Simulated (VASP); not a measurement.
Crystal: InSb5.

```
In Sb
1.0
     3.37698    0.00000    0.00000
     0.00000    3.37698    0.00000
     0.00000    0.00000   14.50345
In Sb
1 5
Direct
  0.50000 0.50000 0.00000
  0.50000 0.50000 0.33643
  0.50000 0.50000 0.66357
  0.00000 0.00000 0.17302
  0.00000 0.00000 0.82698
  0.00000 0.00000 0.50000
```

The cell was built from a structure type or drawn by symmetry, and may not be a known phase.

* Program: VASP 6.6.1
* Task: relaxation of cell and atoms
* Functional: PBE
* Potentials or basis: VASP PAW PBE potentials, release 64 (In_d, Sb)
* Cutoff: 600 eV
* k mesh: 12 × 12 × 4
* Occupations: gaussian, width 0.1 eV
* Spin: no spin polarisation

At the start: pressure 0.3 GPa; volume 27.57 Å³/atom.

Q: How do energy, volume and symmetry change on relaxing?

A: Over 39 steps the energy falls by 22.0 meV/atom and the volume is 28.20 Å³/atom (+2.3 %); space group P4/mmm (No. 123, to 0.1 Å) before and after.

Step by step:
```tsv
step	energy change (eV)	largest force (eV/Å)	pressure (GPa)	volume (Å³)
1	0.0000	0.0460	0.28	165.40
2	-0.0010	0.0343	-0.11	166.57
3	-0.0010	0.0359	-0.05	166.40
4	-0.0015	0.0346	-0.05	166.38
5	-0.0028	0.0293	-0.05	166.33
6	-0.0059	0.0200	-0.04	166.22
7	-0.0126	0.0882	0.05	165.96
8	-0.0292	0.1639	0.34	165.30
9	-0.0717	0.1904	1.55	163.43
10	-0.0730	0.1873	1.37	163.62
11	-0.0725	0.1888	1.45	163.53
12	-0.0726	0.1887	1.46	163.53
13	-0.0727	0.1885	1.46	163.54
14	-0.0730	0.1881	1.48	163.55
15	-0.0734	0.1871	1.51	163.58
16	-0.0741	0.1856	1.58	163.64
17	-0.0741	0.1934	1.72	163.75
18	-0.0743	0.1846	1.66	163.71
19	-0.0752	0.1847	1.64	163.79
20	-0.0780	0.1847	1.57	164.06
21	-0.0833	0.1841	1.42	164.58
22	-0.0922	0.1817	1.13	165.63
23	-0.1033	0.1787	0.56	167.74
24	-0.1021	0.1828	-0.44	171.95
25	-0.1065	0.1820	0.08	169.69
26	-0.1073	0.1793	0.07	169.67
27	-0.1097	0.1710	0.07	169.61
28	-0.1140	0.1542	0.07	169.49
29	-0.1212	0.1191	0.06	169.26
30	-0.1299	0.0477	0.09	168.79
31	-0.1226	0.0935	0.29	167.85
32	-0.1311	0.0125	0.13	168.53
33	-0.1312	0.0203	-0.21	169.75
34	-0.1315	0.0169	-0.06	169.17
35	-0.1319	0.0157	0.00	169.19
36	-0.1319	0.0155	0.00	169.19
37	-0.1319	0.0155	0.00	169.19
38	-0.1319	0.0131	0.00	169.20
39	-0.1320	0.0059	0.00	169.23
```

Final structure:
```
In Sb
1.0
     3.16155    0.00000    0.00000
     0.00000    3.16155    0.00000
     0.00000    0.00000   16.93040
In Sb
1 5
Direct
  0.50000 0.50000 0.00000
  0.50000 0.50000 0.34182
  0.50000 0.50000 0.65818
  0.00000 0.00000 0.16462
  0.00000 0.00000 0.83538
  0.00000 0.00000 0.50000
```

Caveat: the highest band isn't always empty, so the run may have too few bands; a cell axis changed by over 15 % at a fixed basis, so the end point is rough.

Time and hardware: the PBE cell relaxation behind this (6 atoms in its input) took 1.8 h on one MPI rank of Intel Xeon Platinum 8488C (Sapphire Rapids). The command was `mpirun -np 1 vasp_std > vasp.out`. The host was shared, so the time is rough.

Follow-up:

The output of the VASP run above holds a warning:

```
Your highest band is occupied at some k-points! Unless you are
performing a calculation for an insulator or semiconductor, without
unoccupied bands, you have included TOO FEW BANDS!! Please increase
the parameter NBANDS in file INCAR to ensure that the highest band
is unoccupied at all k-points. It is always recommended to include
a few unoccupied bands to accelerate the convergence of
molecular-dynamics runs (even for insulators or semiconductors),
since the presence of unoccupied bands improves wavefunction
prediction and helps to suppress 'band-crossings'.
```

With 23 bands the highest one wasn't always empty. A run without an empty band can't tell whether further states should be occupied, and if they should, its results are off.

So the calculation was run again with this line in the INCAR, all else as before:

```
NBANDS = 33
```

The warning no longer appears.

|  | first run | second run |
| --- | --- | --- |
| relaxed volume per atom (Å³) | 28.20 | 28.21 |
| relaxed length of the first cell vector (Å) | 3.162 | 3.162 |
| relaxed length of the third cell vector (Å) | 16.930 | 16.927 |

Here the values hardly move, which could only be known by checking. The table's cell vectors are those of the input file, which needn't be the axes named or drawn above.

Both runs used VASP 6.6.1, the later one in a build with local bug fixes. The second took 143 min on one core of an Intel Xeon 6975P-C, on a shared host.
